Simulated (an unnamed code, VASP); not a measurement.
# TiTe2: VASP beside the unnamed code

Aim: how closely do two programs agree when they are given the same cell, functional and k mesh? The cell is taken from a series of runs on this material, whose earlier steps may have relaxed, scaled, displaced or heated it; both programs get it as it stands.

Calculated with the unnamed code; plane waves, with VASP 6.6.1 beside it; PBE.

### 1. The starting structure

The cell holds 3 atoms: 1 Ti and 2 Te. Its edges and angles: a = 3.748 Å, b = 3.748 Å, c = 31.000 Å, α = 90.0°, β = 90.0°, γ = 120.0°. Vacuum lies along c.

Structure file:

```xyz
3
Lattice="3.7479 0.0000 0.0000 -1.8739 3.2457 0.0000 0.0000 0.0000 31.0000" Properties=species:S:1:pos:R:3
Ti    0.0000    2.1638   10.0000
Te    1.8739    1.0819   11.7861
Te    1.8739    1.0819    8.2139
```

### 2. VASP: zone-centre phonons, PBE, pair 1

Second derivatives magnify differences that forces hide, and they need a tight electronic threshold.

Lines of VASP's logs that name or quote its potential files are left out.

INCAR reads:

```
SYSTEM = TiTe2
PREC = Accurate
ENCUT = 500
EDIFF = 1E-08
NELM = 120
ISMEAR = 0
SIGMA = 0.01
LREAL = .FALSE.
ALGO = Normal
GGA = PE
NBANDS = 18
LASPH = .TRUE.
LORBIT = 11
LWAVE = .FALSE.
LCHARG = .FALSE.
ISIF = 2
LDIPOL = .TRUE.
IDIPOL = 3
DIPOL = 0.5 0.5 0.323
LVHAR = .TRUE.
IBRION = 8
GGA_COMPAT = .FALSE.
EFERMI = MIDGAP
NELMDL = -8
KPAR = 2
```

POSCAR reads:

```
TiTe2
1.0
    3.7478685862      0.0000000000      0.0000000000
   -1.8739342931      3.2457494057      0.0000000000
    0.0000000000      0.0000000000     31.0000000000
Ti Te
1 2
Direct
    0.3333333333      0.6666666667      0.3225806452
    0.6666666666      0.3333333334      0.3801980962
    0.6666666666      0.3333333334      0.2649631941
```

KPOINTS reads:

```
Automatic mesh
0
Gamma
12 12 1
0 0 0
```

Potentials, in the order of the species: Ti_sv and Te (PBE family, release 64).

On the command line:

```sh
mpirun -np 2 vasp_std
```

Numbers of over 12 decimals in the logs are rounded to 6 here.

The log of the run:

```text
[banner, memory and clock lines left out]
running    2 mpi-ranks, on    1 nodes
 distrk:  each k-point on    1 cores,    2 groups
 distr:  one band on    1 cores,    1 groups

 POSCAR found type information on POSCAR TiTe
 POSCAR found :  2 types and       3 ions
 LDA part: xc-table for (Slater+PW92), standard interpolation
 POSCAR, INCAR and KPOINTS ok, starting setup
 FFT: planning ... GRIDC
 FFT: planning ... GRID_SOFT
 FFT: planning ... GRID
 WAVECAR not read
 entering main loop
       N       E                     dE             d eps       ncg     rms          rms(c)
DAV:   1     0.147070560982E+03    0.14707E+03   -0.99669E+03   836   0.937E+02
DAV:   2     0.169550731858E+01   -0.14538E+03   -0.14250E+03   914   0.217E+02
DAV:   3    -0.170964176789E+02   -0.18792E+02   -0.18662E+02  1266   0.716E+01
DAV:   4    -0.181432859669E+02   -0.10469E+01   -0.10418E+01   928   0.164E+01
DAV:   5    -0.182472905791E+02   -0.10400E+00   -0.10393E+00  1052   0.403E+00
DAV:   6    -0.182483017907E+02   -0.10112E-02   -0.10111E-02   934   0.498E-01
DAV:   7    -0.182483303461E+02   -0.28555E-04   -0.28555E-04  1060   0.785E-02
DAV:   8    -0.182483305878E+02   -0.24174E-06   -0.24156E-06   948   0.767E-03    0.119E+01
DAV:   9    -0.188589400832E+02   -0.61061E+00   -0.43036E+01   820   0.399E+01    0.175E+01
DAV:  10    -0.164742144728E+02    0.23847E+01   -0.50973E+01   912   0.397E+01    0.672E+00
DAV:  11    -0.160056640090E+02    0.46855E+00   -0.14814E+00   776   0.835E+00    0.317E+00
DAV:  12    -0.158972916660E+02    0.10837E+00   -0.12519E+00   986   0.731E+00    0.172E+00
DAV:  13    -0.158935189922E+02    0.37727E-02   -0.33945E-01   766   0.458E+00    0.105E+00
DAV:  14    -0.158817076767E+02    0.11811E-01   -0.80564E-02   746   0.217E+00    0.262E-01
[...]
DAV:  26    -0.158816093337E+02   -0.72697E-06   -0.30518E-08   718   0.106E-03    0.107E-03
DAV:  27    -0.158816116928E+02   -0.23591E-05   -0.60180E-08   694   0.117E-03    0.273E-04
DAV:  28    -0.158816120988E+02   -0.40604E-06   -0.14677E-08   688   0.671E-04    0.729E-04
DAV:  29    -0.158816126534E+02   -0.55458E-06   -0.43620E-09   586   0.373E-04    0.215E-04
DAV:  30    -0.158816128426E+02   -0.18920E-06   -0.71629E-10   636   0.165E-04    0.126E-04
DAV:  31    -0.158816129308E+02   -0.88167E-07   -0.62514E-10   532   0.236E-04    0.291E-05
DAV:  32    -0.158816129610E+02   -0.30225E-07    0.45768E-10   484   0.101E-04    0.315E-05
DAV:  33    -0.158816129650E+02   -0.39640E-08    0.86426E-10   396   0.446E-05
   1 F= -.15881613E+02 E0= -.15881613E+02  d E =-.930124E-39
 Linear response reoptimize wavefunctions to high precision
DAV:   1    -0.158816129686E+02   -0.35898E-08    0.86994E-10   452   0.271E-05
DAV:   2    -0.158816129686E+02   -0.14552E-10    0.87554E-10   400   0.112E-05
 Linear response DOF=           4
 Linear response progress:
  Degree of freedom:   1/  4
       N       E                     dE             d eps       ncg     rms          rms(c)
RMM:   1    -0.739145441498E+00   -0.73915E+00    0.92240E+00  2699   0.132E+02
RMM:   2    -0.702517842147E+00    0.36628E-01   -0.35996E-01  4399   0.467E+00    0.205E-01
RMM:   3    -0.699642011401E+00    0.28758E-02   -0.21882E-02  4996   0.974E-01    0.107E-01
RMM:   4    -0.700061742242E+00   -0.41973E-03   -0.16201E-02  5600   0.468E-01    0.400E-02
RMM:   5    -0.701586349919E+00   -0.15246E-02   -0.84486E-04  5754   0.150E-01    0.156E-02
RMM:   6    -0.702030510102E+00   -0.44416E-03   -0.26631E-04  5867   0.652E-02    0.383E-03
RMM:   7    -0.701995322379E+00    0.35188E-04   -0.36510E-05  5969   0.278E-02    0.379E-03
RMM:   8    -0.701982369019E+00    0.12953E-04   -0.35345E-06  5891   0.140E-02    0.162E-03
RMM:   9    -0.702033466015E+00   -0.51097E-04   -0.10422E-05  6353   0.671E-03    0.252E-04
RMM:  10    -0.702031766127E+00    0.16999E-05   -0.53732E-06  6478   0.316E-03    0.229E-04
RMM:  11    -0.702039885678E+00   -0.81196E-05   -0.34460E-06  6236   0.188E-03    0.497E-05
RMM:  12    -0.702041561484E+00   -0.16758E-05   -0.39992E-06  6575   0.111E-03    0.343E-05
RMM:  13    -0.702041205698E+00    0.35579E-06   -0.29090E-06  6433   0.739E-04    0.262E-05
RMM:  14    -0.702041993917E+00   -0.78822E-06   -0.26188E-06  6287   0.537E-04    0.124E-05
[...]
RMM:  19    -0.702042680266E+00   -0.39884E-07   -0.15940E-06  6043   0.246E-04    0.654E-06
RMM:  20    -0.702042744874E+00   -0.64607E-07   -0.14578E-06  5505   0.227E-04    0.729E-06
RMM:  21    -0.702042787573E+00   -0.42699E-07   -0.13376E-06  5642   0.211E-04    0.795E-06
RMM:  22    -0.702042799977E+00   -0.12404E-07   -0.12294E-06  5171   0.197E-04    0.876E-06
RMM:  23    -0.702042821834E+00   -0.21858E-07   -0.11356E-06  4759   0.187E-04    0.119E-05
RMM:  24    -0.702042835433E+00   -0.13599E-07   -0.10530E-06  5590   0.178E-04    0.105E-05
RMM:  25    -0.702042856088E+00   -0.20655E-07   -0.97261E-07  5003   0.168E-04    0.105E-05
RMM:  26    -0.702042871216E+00   -0.15128E-07   -0.90307E-07  2984   0.158E-04    0.124E-05
 first order change of Fermi-energy   0.96850E+00
 force on displaced ion       1 direction 1 :  -5.223  -0.000   0.000
 Linear response progress:
  Degree of freedom:   2/  4
       N       E                     dE             d eps       ncg     rms          rms(c)
RMM:   1    -0.761958929374E+00   -0.76196E+00    0.19183E+01   745   0.139E+02
RMM:   2    -0.747011869562E+00    0.14947E-01   -0.39460E-01  1137   0.418E+00    0.495E-01
RMM:   3    -0.727593971853E+00    0.19418E-01   -0.83162E-02  1172   0.123E+00    0.386E-01
RMM:   4    -0.717420655700E+00    0.10173E-01   -0.19044E-02  1199   0.536E-01    0.119E-01
RMM:   5    -0.717615050893E+00   -0.19440E-03   -0.13314E-03  1245   0.191E-01    0.595E-02
RMM:   6    -0.717841304171E+00   -0.22625E-03   -0.53304E-04  1394   0.940E-02    0.444E-02
RMM:   7    -0.718368424174E+00   -0.52712E-03   -0.13652E-04  1326   0.525E-02    0.118E-02
RMM:   8    -0.718387073629E+00   -0.18649E-04   -0.57591E-05  1533   0.245E-02    0.508E-03
RMM:   9    -0.718412046677E+00   -0.24973E-04   -0.24837E-05  1473   0.144E-02    0.394E-03
RMM:  10    -0.718540542206E+00   -0.12850E-03   -0.22234E-05  1299   0.128E-02    0.272E-03
RMM:  11    -0.718561338275E+00   -0.20796E-04   -0.14857E-05  1419   0.729E-03    0.106E-03
RMM:  12    -0.718609243260E+00   -0.47905E-04   -0.53300E-06  1374   0.630E-03    0.508E-04
RMM:  13    -0.718624026095E+00   -0.14783E-04   -0.14937E-06  1477   0.449E-03    0.394E-04
RMM:  14    -0.718629287152E+00   -0.52611E-05   -0.59717E-06  1451   0.351E-03    0.172E-04
[...]
RMM:  33    -0.718617660428E+00   -0.30936E-08   -0.25823E-07  1124   0.243E-04    0.319E-05
RMM:  34    -0.718617662494E+00   -0.20655E-08   -0.24419E-07   959   0.224E-04    0.364E-05
RMM:  35    -0.718617664086E+00   -0.15924E-08   -0.23502E-07   510   0.207E-04    0.415E-05
RMM:  36    -0.718617665422E+00   -0.13357E-08   -0.22390E-07   540   0.193E-04    0.455E-05
RMM:  37    -0.718617666629E+00   -0.12072E-08   -0.21388E-07   429   0.180E-04    0.493E-05
RMM:  38    -0.718617667530E+00   -0.90053E-09   -0.20777E-07   455   0.169E-04    0.525E-05
RMM:  39    -0.718617668363E+00   -0.83355E-09   -0.20009E-07   407   0.159E-04    0.554E-05
RMM:  40    -0.718617669156E+00   -0.79264E-09   -0.19422E-07   412   0.150E-04    0.579E-05
 first order change of Fermi-energy  -0.46937E-01
 force on displaced ion       1 direction 3 :   0.000  -0.000 -25.166
 Linear response progress:
  Degree of freedom:   3/  4
       N       E                     dE             d eps       ncg     rms          rms(c)
RMM:   1    -0.420558743993E-01   -0.42056E-01    0.15911E-02  6424   0.103E+00
RMM:   2    -0.411153065898E-01    0.94057E-03   -0.35528E-03  5459   0.322E-01    0.782E-02
RMM:   3    -0.413508027669E-01   -0.23550E-03   -0.76360E-04  6259   0.122E-01    0.438E-02
RMM:   4    -0.414447970000E-01   -0.93994E-04   -0.16245E-04  6680   0.492E-02    0.330E-02
RMM:   5    -0.416257369167E-01   -0.18094E-03   -0.60038E-05  5744   0.362E-02    0.391E-03
RMM:   6    -0.416228251300E-01    0.29118E-05   -0.12092E-05  6865   0.148E-02    0.345E-03
RMM:   7    -0.416189307628E-01    0.38944E-05   -0.68079E-06  6668   0.698E-03    0.140E-03
RMM:   8    -0.416187315017E-01    0.19926E-06   -0.36657E-06  6579   0.384E-03    0.514E-04
RMM:   9    -0.416197910315E-01   -0.10595E-05   -0.89582E-07  7064   0.189E-03    0.274E-04
RMM:  10    -0.416199447400E-01   -0.15371E-06   -0.19800E-07  7201   0.942E-04    0.139E-04
RMM:  11    -0.416199712697E-01   -0.26530E-07   -0.54217E-07  7182   0.481E-04    0.570E-05
RMM:  12    -0.416199572341E-01    0.14036E-07    0.80516E-09  7225   0.265E-04    0.237E-05
RMM:  13    -0.416199640115E-01   -0.67773E-08   -0.95176E-08  7238   0.143E-04    0.124E-05
 first order change of Fermi-energy  -0.48429E+00
 force on displaced ion       2 direction 1 :  -2.062   0.001   0.001
 Linear response progress:
  Degree of freedom:   4/  4
       N       E                     dE             d eps       ncg     rms          rms(c)
RMM:   1    -0.108969475199E+00   -0.10897E+00   -0.81189E-02  1475   0.217E+00
RMM:   2    -0.797476302136E-01    0.29222E-01   -0.16646E-02  1439   0.546E-01    0.265E-01
RMM:   3    -0.765269256638E-01    0.32207E-02   -0.16796E-02  1407   0.458E-01    0.209E-01
RMM:   4    -0.741103961400E-01    0.24165E-02   -0.21824E-03  1277   0.288E-01    0.841E-02
RMM:   5    -0.740619866227E-01    0.48410E-04   -0.50990E-04  1335   0.161E-01    0.681E-02
RMM:   6    -0.740905350014E-01   -0.28548E-04   -0.15975E-04  1390   0.849E-02    0.369E-02
RMM:   7    -0.742078585723E-01   -0.11732E-03   -0.64008E-05  1586   0.418E-02    0.127E-02
RMM:   8    -0.742778512558E-01   -0.69993E-04   -0.14960E-05  1683   0.206E-02    0.533E-03
RMM:   9    -0.743320371628E-01   -0.54186E-04   -0.25104E-06  1578   0.989E-03    0.180E-03
RMM:  10    -0.743609278043E-01   -0.28891E-04    0.38865E-07  1656   0.504E-03    0.932E-04
RMM:  11    -0.743937568754E-01   -0.32829E-04   -0.24332E-06  1480   0.329E-03    0.583E-04
RMM:  12    -0.744012233489E-01   -0.74665E-05   -0.24350E-06  1565   0.178E-03    0.297E-04
RMM:  13    -0.744095517439E-01   -0.83284E-05   -0.11719E-06  1608   0.123E-03    0.133E-04
RMM:  14    -0.744112412317E-01   -0.16895E-05   -0.92967E-07  1587   0.877E-04    0.147E-04
[...]
RMM:  21    -0.744075879646E-01    0.51567E-07   -0.64735E-08  1710   0.250E-05    0.769E-06
RMM:  22    -0.744076145590E-01   -0.26594E-07   -0.18205E-08  1688   0.150E-05    0.178E-06
RMM:  23    -0.744076358494E-01   -0.21290E-07   -0.10211E-08  1671   0.796E-06    0.879E-07
RMM:  24    -0.744076631716E-01   -0.27322E-07   -0.80978E-09  1621   0.478E-06    0.536E-07
RMM:  25    -0.744076938150E-01   -0.30643E-07   -0.28601E-09  1334   0.290E-06    0.600E-07
RMM:  26    -0.744077222151E-01   -0.28400E-07   -0.36838E-09  1273   0.235E-06    0.267E-07
RMM:  27    -0.744077331341E-01   -0.10919E-07   -0.10170E-09   959   0.144E-06    0.193E-07
RMM:  28    -0.744077359948E-01   -0.28607E-08   -0.11955E-09   769   0.114E-06    0.930E-08
 first order change of Fermi-energy   0.73629E+00
 force on displaced ion       2 direction 3 :  -0.000   0.000  -3.674
 Linear response finished
```

From OUTCAR (step 2):

```text
ion  position               nearest neighbor table
   1  0.333  0.667  0.323-   2 2.81   2 2.81   2 2.81   3 2.81   3 2.81   3 2.81
   2  0.667  0.333  0.380-   1 2.81   1 2.81   1 2.81   3 3.57
   3  0.667  0.333  0.265-   1 2.81   1 2.81   1 2.81   2 3.57

  LATTYP: Found a hexagonal cell.
 ALAT       =     3.7478685862
 C/A-ratio  =     8.2713679221

 Subroutine GETGRP returns: Found 12 space group operations
 (whereof  6 operations were pure point group operations)

The static configuration has the point symmetry C_3v.
 The point group associated with its full space group is D_3h.

 Found     19 irreducible k-points:

   k-points           NKPTS =     19   k-points in BZ     NKDIM =     19   number of bands    NBANDS=     18

   dimension x,y,z NGX =    28 NGY =   28 NGZ =  240
   dimension x,y,z NGXF=    56 NGYF=   56 NGZF=  480

   ENCUT  =  500.0 eV  36.75 Ry    6.06 a.u.   6.83  6.83 56.52*2*pi/ulx,y,z

   NELECT =      24.0000    total number of electrons

 k-points in reciprocal lattice and weights: Automatic mesh
   0.00000000  0.00000000  0.00000000       0.007
   0.08333333  0.00000000  0.00000000       0.042
   0.16666667  0.00000000  0.00000000       0.042
   0.25000000  0.00000000  0.00000000       0.042
   0.33333333 -0.00000000  0.00000000       0.042
   0.41666667  0.00000000  0.00000000       0.042
   0.50000000  0.00000000  0.00000000       0.021
   0.08333333  0.08333333  0.00000000       0.042
   0.16666667  0.08333333  0.00000000       0.083
[...]
0.33333333  0.25000000  0.00000000       0.083
   0.33333333  0.33333333  0.00000000       0.014

 dipolmoment           0.000000      0.000000      0.000000 electrons x Angstroem

 average (electrostatic) potential at core
       1 -84.0033       2 -96.4336       3 -96.4336

  Total       -0.0062999     -0.0062999      0.0415384      0.0000000      0.0000000      0.0000000
  in kB       -0.0267659     -0.0267659      0.1764814      0.0000000      0.0000000      0.0000000
  external PRESSURE =       0.0409832 kB  Pullay stress =       0.0000000 kB

  energy-cutoff  :      500.00
  volume of cell :      377.10
      direct lattice vectors                 reciprocal lattice vectors
     3.747868586  0.000000000  0.000000000     0.266818320  0.154047629  0.000000000
    -1.873934293  3.245749406  0.000000000     0.000000000  0.308095258  0.000000000
     0.000000000  0.000000000 31.000000000     0.000000000  0.000000000  0.032258065

 POSITION                                       TOTAL-FORCE (eV/Angst)
 -----------------------------------------------------------------------------------
     -0.00000      2.16383     10.00000        -0.000000     -0.000000     -0.000000
      1.87393      1.08192     11.78614         0.000000      0.000000      0.015280
      1.87393      1.08192      8.21386         0.000000     -0.000000     -0.015280
 -----------------------------------------------------------------------------------
    total drift:                                0.000001     -0.000000     -0.000013

 Eigenvectors and eigenvalues of the dynamical matrix
 ----------------------------------------------------

   1 f  =   11.481496 THz    72.140370 2PiTHz  382.981497 cm-1    47.483632 meV
             X         Y         Z           dx          dy          dz
     -0.000000  2.163833 10.000000     0.000000   -0.000000    0.987958
      1.873934  1.081916 11.786141    -0.000000    0.000000   -0.109404
      1.873934  1.081916  8.213859    -0.000000    0.000000   -0.109404

   2 f  =    5.625363 THz    35.345196 2PiTHz  187.641898 cm-1    23.264620 meV
             X         Y         Z           dx          dy          dz
     -0.000000  2.163833 10.000000    -0.000108   -0.917843   -0.000000
      1.873934  1.081916 11.786141     0.000033    0.280682    0.000000
      1.873934  1.081916  8.213859     0.000033    0.280682    0.000000

   3 f  =    5.625363 THz    35.345196 2PiTHz  187.641898 cm-1    23.264620 meV
             X         Y         Z           dx          dy          dz
     -0.000000  2.163833 10.000000    -0.917843    0.000108   -0.000000
      1.873934  1.081916 11.786141     0.280682   -0.000033    0.000000
      1.873934  1.081916  8.213859     0.280682   -0.000033   -0.000000

   4 f  =    4.421222 THz    27.779356 2PiTHz  147.476086 cm-1    18.284696 meV
             X         Y         Z           dx          dy          dz
     -0.000000  2.163833 10.000000    -0.000000    0.000000    0.000000
      1.873934  1.081916 11.786141     0.000000   -0.000000   -0.707107
      1.873934  1.081916  8.213859    -0.000000    0.000000    0.707107

   5 f  =    1.707033 THz    10.725602 2PiTHz   56.940478 cm-1     7.059716 meV
             X         Y         Z           dx          dy          dz
     -0.000000  2.163833 10.000000    -0.000000    0.000000   -0.000000
      1.873934  1.081916 11.786141     0.000245    0.707107   -0.000000
      1.873934  1.081916  8.213859    -0.000245   -0.707107    0.000000

   6 f  =    1.707033 THz    10.725602 2PiTHz   56.940478 cm-1     7.059716 meV
             X         Y         Z           dx          dy          dz
     -0.000000  2.163833 10.000000    -0.000000    0.000000   -0.000000
      1.873934  1.081916 11.786141     0.707107   -0.000245   -0.000000
      1.873934  1.081916  8.213859    -0.707107    0.000245   -0.000000

   7 f/i=    0.003188 THz     0.020028 2PiTHz    0.106324 cm-1     0.013183 meV
             X         Y         Z           dx          dy          dz
     -0.000000  2.163833 10.000000    -0.073069    0.390161   -0.000000
      1.873934  1.081916 11.786141    -0.119470    0.637922    0.000000
      1.873934  1.081916  8.213859    -0.119470    0.637922   -0.000000

   8 f/i=    0.003188 THz     0.020028 2PiTHz    0.106324 cm-1     0.013183 meV
             X         Y         Z           dx          dy          dz
     -0.000000  2.163833 10.000000    -0.390161   -0.073069   -0.000000
      1.873934  1.081916 11.786141    -0.637922   -0.119470   -0.000000
      1.873934  1.081916  8.213859    -0.637922   -0.119470   -0.000000

   9 f/i=    2.973417 THz    18.682528 2PiTHz   99.182505 cm-1    12.297058 meV
             X         Y         Z           dx          dy          dz
     -0.000000  2.163833 10.000000     0.000000   -0.000000   -0.154721
      1.873934  1.081916 11.786141     0.000000   -0.000000   -0.698592
      1.873934  1.081916  8.213859     0.000000    0.000000   -0.698592

 ELASTIC MODULI CONTR FROM IONIC RELAXATION (kBar)
 Direction    XX          YY          ZZ          XY          YZ          ZX
 --------------------------------------------------------------------------------
 XX         -33.3107    -12.9976    -79.1413     -0.0000      0.0000     -0.0000
 YY         -12.9976    -33.3107    -79.1413      0.0000     -0.0000      0.0000
 ZZ         -79.1413    -79.1413   -270.5062     -0.0000     -0.0000      0.0000
 XY          -0.0000      0.0000     -0.0000    -10.1565      0.0000      0.0000
 YZ           0.0000     -0.0000     -0.0000      0.0000    -39.3039     -0.0000
 ZX          -0.0000      0.0000      0.0000      0.0000     -0.0000    -23.7915
 --------------------------------------------------------------------------------

 vacuum level on the upper side and lower side of the slab         2.507         2.507
```

### Rerun: the dipole correction in a response run

The input of VASP's phonon run in step 2 combines linear response (IBRION = 8) with the dipole correction (LDIPOL). VASP doesn't warn of that, but in this version the combination can spoil the modes that move atoms along the normal. The modes show it: a free slab can be moved in any direction at no cost, so three of them must be zero, yet only two lie within 10 cm⁻¹ of zero.

The rerun leaves the dipole correction out. Changes to INCAR:

```diff
-LDIPOL = .TRUE.
-IDIPOL = 3
-DIPOL = 0.5 0.5 0.323
-LVHAR = .TRUE.
-KPAR = 2
+KPAR = 8
```

KPAR shares the k points among the ranks. The runs of the test:

| run | LDIPOL |
| --- | --- |
| first run | on |
| rerun | off |
| finite displacements | on |

The modes in cm⁻¹, with imaginary ones negative and each column sorted, so that a row need not be the same vibration throughout:

| no. | first run | rerun | finite displacements |
| --- | --- | --- | --- |
| 1 | -99.2 | -0.1 | -0.1 |
| 2 | -0.1 | -0.1 | -0.1 |
| 3 | -0.1 | -0.1 | 0.0 |
| 4 | 56.9 | 56.9 | 56.9 |
| 5 | 56.9 | 56.9 | 56.9 |
| 6 | 147.5 | 147.5 | 147.4 |
| 7 | 187.6 | 187.6 | 187.5 |
| 8 | 187.6 | 187.6 | 187.5 |
| 9 | 383.0 | 255.8 | 255.5 |

Finite displacements (IBRION = 6) are an independent check, and do work with the dipole correction. Row by row, the rerun and that check differ by at most 0.4 cm⁻¹. Differences are taken before rounding. The first run was on 2 MPI ranks of Intel Xeon 6975P-C (Granite Rapids), shared host. The new runs used another build of VASP 6.6.1, on 8 MPI ranks of AMD EPYC (Zen 4) in a virtual machine, shared host.

Row by row, the first run and the rerun differ most at no. 1 (-99.2 against -0.1 cm⁻¹) and no. 9 (383.0 against 255.8 cm⁻¹). The new values replace the first ones. The other numbers above are still those of the first settings.

[end of part 1 of 2]

[Lines on the potential files, build, host, timing and source positions are cut from VASP's logs without a mark.]

[Logs are printed without paths, hosts, clocks, repeated set-up lines and the standing remarks that a program may print on its own settings, such as how far it seeks lower states.]

[Hosts, paths, dates, database ids (printed as entryN), source tags and the programs' standing remarks are cut or masked in the printed files.]

[VASP runs that did not converge can be left out without a line of their own.]
